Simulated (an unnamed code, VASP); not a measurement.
# SnS2 in two plane-wave programs, part 3 of 3

One calculation is typed for both programs; each brings its own data sets. How far apart do they land? The cell is taken from a series of runs on this material, whose earlier steps may have relaxed, scaled, displaced or heated it; both programs get it as it stands.

VASP 6.6.1 and the unnamed code.

So far: unnamed code: zone-centre phonons, PBE, pair 1; VASP: zone-centre phonons, PBE, pair 1; Differences; VASP: zone-centre phonons, PBE, pair 2; the unnamed code: zone-centre phonons, PBE, pair 2; Side by side.

### 8. The unnamed code: zone-centre phonons, PBE, pair 3

Level of this step: the unnamed code beside VASP: Kohn-Sham DFT, plane waves, PBE (unnamed code).

Second derivatives magnify differences that forces hide, and they need a tight electronic threshold.

The cell is taken from a series of runs on this material, whose earlier steps may have relaxed, scaled, displaced or heated it; both programs get it as it stands.

Input file input.yaml:

```yaml
crystal:
  lattice:
    - [3.7592708828, 0.0, 0.0]
    - [-1.8796354414, 3.1304077733, 0.0]
    - [0.0, 0.0, 30.0]
  atoms:
    - { symbol: Sn, position: [0.3328962024, 0.6657924048, 0.3333333333] }
    - { symbol: S, position: [0.6668852322, 0.3337704643, 0.3870178177] }
    - { symbol: S, position: [0.6668852322, 0.3337704643, 0.279648849] }
  periodic: [true, true, false]
kpoints:
  mp_grid: { grid: [9, 9, 1] }
hamiltonian:
  xc: pbe
  pseudopotentials: { kind: paw, paw: { folder: soft_1 } }
scf:
  occupations: { method: fixed }
output:
  eigenvalues: true
phonons:
  method: dfpt
```

Launch:

```bash
$ dft run input.yaml --threads 4 --pin off --max-ram 16384MiB --backend cpu --events-out ev --progress --plain --runs-dir out
```

Numbers of over 12 decimals in the logs are rounded to 6 here.

The log of the run:

```text
[...]
Crystal: 3 atoms, lattice volume = 353.042 Å³
Basis set: ecut = 420 eV, 6865 PW (Γ), exchange–correlation on 54×54×432 points (8 copies of the dense FFT grid, shifted against one another)
Bands: 17, of which v1, the nominal top of the filled ones, is band 13 counted from 1 (12 counted from 0)
Symmetry: 4 space group operations
k-points: 25 of 81 (irreducible under 2 space group operations, time reversal used)
[...]
k-point 2: bands = [... 9 lower, -8.4247, -8.1771, -7.2000, -6.9347, -4.9486, -2.7261, -1.2019, -1.1103]
  k-point 24: bands = [... 9 lower, -9.6423, -9.5462, -7.7654, -6.7971, -4.7518, -2.8268, -0.8783, -0.2459]
[...]
ASR residual: 3.645e-5 → 0.000e0 eV/Å²; symmetrization residual: 7.348e-6 eV/Å²
  ASR residual per site (eV/Å²): 1.22e-5 3.64e-5 3.64e-5
  Γ frequencies (cm⁻¹): -142.17 -123.04 0.00 0.00 0.00 165.74 180.00 319.17 345.27
[...]
[key lines of the parts left out:]
SCF converged after 11 iterations
Free energy (F): -7828.654550 eV
Fermi energy:    -6.486213 eV
```

Run time: 36 s. Hardware: 4 threads of Arm Neoverse V1, shared host; peak memory 1 GiB.

### 9. VASP: zone-centre phonons, PBE, pair 3

The same cell, functional and mesh now go to VASP, with its own data sets.

Input file INCAR:

```
SYSTEM = SnS2
PREC = Accurate
ENCUT = 500
EDIFF = 1E-08
NELM = 120
ISMEAR = 0
SIGMA = 0.01
LREAL = .FALSE.
ALGO = Normal
GGA = PE
NBANDS = 19
LORBIT = 11
LWAVE = .FALSE.
LCHARG = .FALSE.
ISIF = 2
LDIPOL = .TRUE.
IDIPOL = 3
DIPOL = 0.5 0.5 0.333
LVHAR = .TRUE.
IBRION = 8
LASPH = .TRUE.
GGA_COMPAT = .FALSE.
EFERMI = MIDGAP
NELMDL = -8
KPAR = 2
```

Input file POSCAR:

```
SnS2
1.0
    3.7592708828      0.0000000000      0.0000000000
   -1.8796354414      3.1304077733      0.0000000000
    0.0000000000      0.0000000000     30.0000000000
Sn S
1 2
Direct
    0.3328962024      0.6657924048      0.3333333333
    0.6668852322      0.3337704643      0.3870178177
    0.6668852322      0.3337704643      0.2796488490
```

Input file KPOINTS:

```
Automatic mesh
0
Gamma
9 9 1
0 0 0
```

The projector-augmented-wave data sets are Sn_d and S (PBE family, release 64).

Launch:

```bash
$ mpirun -np 2 vasp_std
```

The log of the run:

```text
[... set-up lines as in an earlier step ...]
 entering main loop
       N       E                     dE             d eps       ncg     rms          rms(c)
DAV:   1     0.178210339063E+03    0.17821E+03   -0.10395E+04  1150   0.998E+02
DAV:   2     0.996717092347E+01   -0.16824E+03   -0.16385E+03  1316   0.219E+02
DAV:   3    -0.121633846354E+02   -0.22131E+02   -0.21953E+02  1120   0.904E+01
DAV:   4    -0.129492281843E+02   -0.78584E+00   -0.78452E+00  1408   0.208E+01
[...]
DAV:  26    -0.123089236399E+02   -0.28044E-07   -0.10645E-10  1000   0.780E-05    0.726E-05
DAV:  27    -0.123089236582E+02   -0.18249E-07    0.15151E-10   892   0.528E-05    0.125E-05
DAV:  28    -0.123089236649E+02   -0.67330E-08    0.27896E-10   831   0.328E-05
   1 F= -.12308924E+02 E0= -.12308924E+02  d E =0.000000E+00
 Linear response reoptimize wavefunctions to high precision
DAV:   1    -0.123089236699E+02   -0.50522E-08    0.28417E-10   986   0.236E-05
DAV:   2    -0.123089236700E+02   -0.50932E-10    0.28403E-10   698   0.967E-06
 Linear response DOF=           6
 Linear response progress:
[...]
RMM:  12    -0.101025670824E+00   -0.30952E-07    0.45690E-07  2118   0.275E-05    0.710E-06
RMM:  13    -0.101025693940E+00   -0.23116E-07    0.61657E-08  2006   0.139E-05    0.231E-06
RMM:  14    -0.101025702841E+00   -0.89011E-08    0.30131E-08  1956   0.101E-05    0.263E-06
 first order change of Fermi-energy   0.62323E-02
 force on displaced ion       2 direction 2 :  -0.000  -0.318  -0.276
 Linear response progress:
  Degree of freedom:   6/  6
       N       E                     dE             d eps       ncg     rms          rms(c)
RMM:   1    -0.163597062475E+00   -0.16360E+00   -0.10378E-01  2277   0.208E+00
RMM:   2    -0.134292143154E+00    0.29305E-01   -0.14334E-02  1962   0.631E-01    0.253E-01
RMM:   3    -0.132462756397E+00    0.18294E-02   -0.60180E-03  1778   0.280E-01    0.160E-01
RMM:   4    -0.131728334288E+00    0.73442E-03   -0.78369E-04  1808   0.129E-01    0.551E-02
[...]
RMM:  17    -0.132233636714E+00    0.28414E-06   -0.21815E-07  1956   0.487E-05    0.473E-06
RMM:  18    -0.132233495026E+00    0.14169E-06   -0.24023E-09  1858   0.374E-05    0.214E-06
RMM:  19    -0.132233504271E+00   -0.92451E-08    0.33500E-08  1905   0.136E-05    0.177E-06
 first order change of Fermi-energy   0.43728E+00
 force on displaced ion       2 direction 3 :  -0.000  -0.277 -12.319
 Linear response finished
```

Parts of OUTCAR (step 9):

```text
  Total       -2.3359465     -0.6265997     -0.0535707      0.0000000      0.0000000      0.0000000
  in kB      -10.6010209     -2.8436424     -0.2431154      0.0000000      0.0000000      0.0000000
  external PRESSURE =      -4.5625929 kB  Pullay stress =       0.0000000 kB

 POSITION                                       TOTAL-FORCE (eV/Angst)
 -----------------------------------------------------------------------------------
      0.00000      2.08420     10.00000         0.000000      0.001922      0.000000
      1.87964      1.04484     11.61053         0.000000     -0.000961     -0.008587
      1.87964      1.04484      8.38947         0.000000     -0.000961      0.008587
 -----------------------------------------------------------------------------------
    total drift:                               -0.000000     -0.000561      0.000006

[... 1 part as in an earlier step ...]

[... 1 further part left out ...]
```

### 10. Differences

The two programs side by side:

```tsv
quantity	unnamed code	VASP	difference
frequency 3 of the sorted lists (cm⁻¹)	0.0	-55.6	+55.6
```

That frequency is where the two lists differ most. Here are all the zone-centre modes by rising frequency (cm⁻¹; imaginary ones negative). Three are rigid translations and should lie at zero:

```tsv
program	modes
unnamed code	-142.2, -123.0, 0.0, 0.0, 0.0, 165.7, 180.0, 319.2, 345.3
VASP	-144.1, -124.8, -55.6, -0.3, -0.1, 164.9, 179.1, 337.8, 345.1
```

Not compared: the zone-centre modes one by one (VASP has an acoustic mode far from zero). Where the cell holds vacuum, a pressure given here is an average over it and none of the material.

### 11. Summary of results

```
difference in frequency 3 of the sorted lists (zone-centre phonons, PBE, pair 1) : 56 cm⁻¹
difference in frequency 3 of the sorted lists (zone-centre phonons, PBE, pair 2) : 56 cm⁻¹
difference in frequency 3 of the sorted lists (zone-centre phonons, PBE, pair 3) : 56 cm⁻¹
```

In words: The difference in frequency 3 of the sorted lists is 56 cm⁻¹ (zone-centre phonons, PBE, pair 1). What causes the difference of the zone-centre phonons, PBE, pair 1 pair stays open here. What causes the difference of the zone-centre phonons, PBE, pair 2 pair stays open here. What causes the difference of the zone-centre phonons, PBE, pair 3 pair stays open here. How closely two codes agree says nothing of how well the functional describes the real material.

### Correction: the dipole correction in a response run

Steps 3 and 5, named below, aren't in this part.

The input of VASP's phonon run in step 5 combines linear response (IBRION = 8) with the dipole correction (LDIPOL). VASP doesn't warn of that, but in this version the combination can spoil the modes that move atoms along the normal. The modes show it: a free slab can be moved in any direction at no cost, so three of them must be zero, yet only two lie within 10 cm⁻¹ of zero.

The rerun leaves the dipole correction out. Changes to INCAR:

```diff
-LDIPOL = .TRUE.
-IDIPOL = 3
-DIPOL = 0.5 0.5 0.333
-LVHAR = .TRUE.
-KPAR = 2
+KPAR = 4
```

KPAR shares the k points among the ranks. The runs of the test:

| run | LDIPOL |
| --- | --- |
| first run | on |
| rerun | off |
| finite displacements | on |

The modes in cm⁻¹, with imaginary ones negative and each column sorted, so that a row need not be the same vibration throughout:

| no. | first run | rerun | finite displacements |
| --- | --- | --- | --- |
| 1 | -134.5 | -134.5 | -134.6 |
| 2 | -134.5 | -134.5 | -134.6 |
| 3 | -55.7 | -0.1 | -0.1 |
| 4 | -0.1 | -0.1 | -0.1 |
| 5 | -0.1 | -0.1 | -0.1 |
| 6 | 172.4 | 172.4 | 172.3 |
| 7 | 172.4 | 172.4 | 172.3 |
| 8 | 338.0 | 319.3 | 320.0 |
| 9 | 345.0 | 344.8 | 344.9 |

Finite displacements (IBRION = 6) are an independent check, and do work with the dipole correction. Row by row, the rerun and that check differ by at most 0.7 cm⁻¹. The first run was on 2 MPI ranks of Intel Xeon Platinum 8375C at 2.90GHz (Ice Lake), shared host. The new runs used another build of VASP 6.6.1, on 4 MPI ranks of AMD EPYC (Zen 4) in a virtual machine, shared host.

Other runs of this study shared this setting, and were rerun too (modes are numbered from the lowest):

| run | quantity | first | rerun |
| --- | --- | --- | --- |
| PBE phonon run, first cell vector 3.615 Å (step 3) | mode 3 (cm⁻¹) | -55.6 | -0.2 |
|  | mode 8 (cm⁻¹) | 341.6 | 323.0 |
| PBE phonon run, first cell vector 3.759 Å (step 9) | mode 3 (cm⁻¹) | -55.6 | -0.3 |
|  | mode 8 (cm⁻¹) | 337.8 | 319.1 |

Row by row, the first run and the rerun differ most at no. 3 (-55.7 against -0.1 cm⁻¹) and no. 8 (338.0 against 319.3 cm⁻¹). The new values replace the first ones. The other numbers above are still those of the first settings.

[Lines on the potential files, build, host, timing and source positions are cut from VASP's logs without a mark.]

[Logs are printed without paths, hosts, clocks, repeated set-up lines and the standing remarks that a program may print on its own settings, such as how far it seeks lower states.]

[Hosts, paths, dates, database ids (printed as entryN), source tags and the programs' standing remarks are cut or masked in the printed files.]

[VASP runs that did not converge can be left out without a line of their own.]
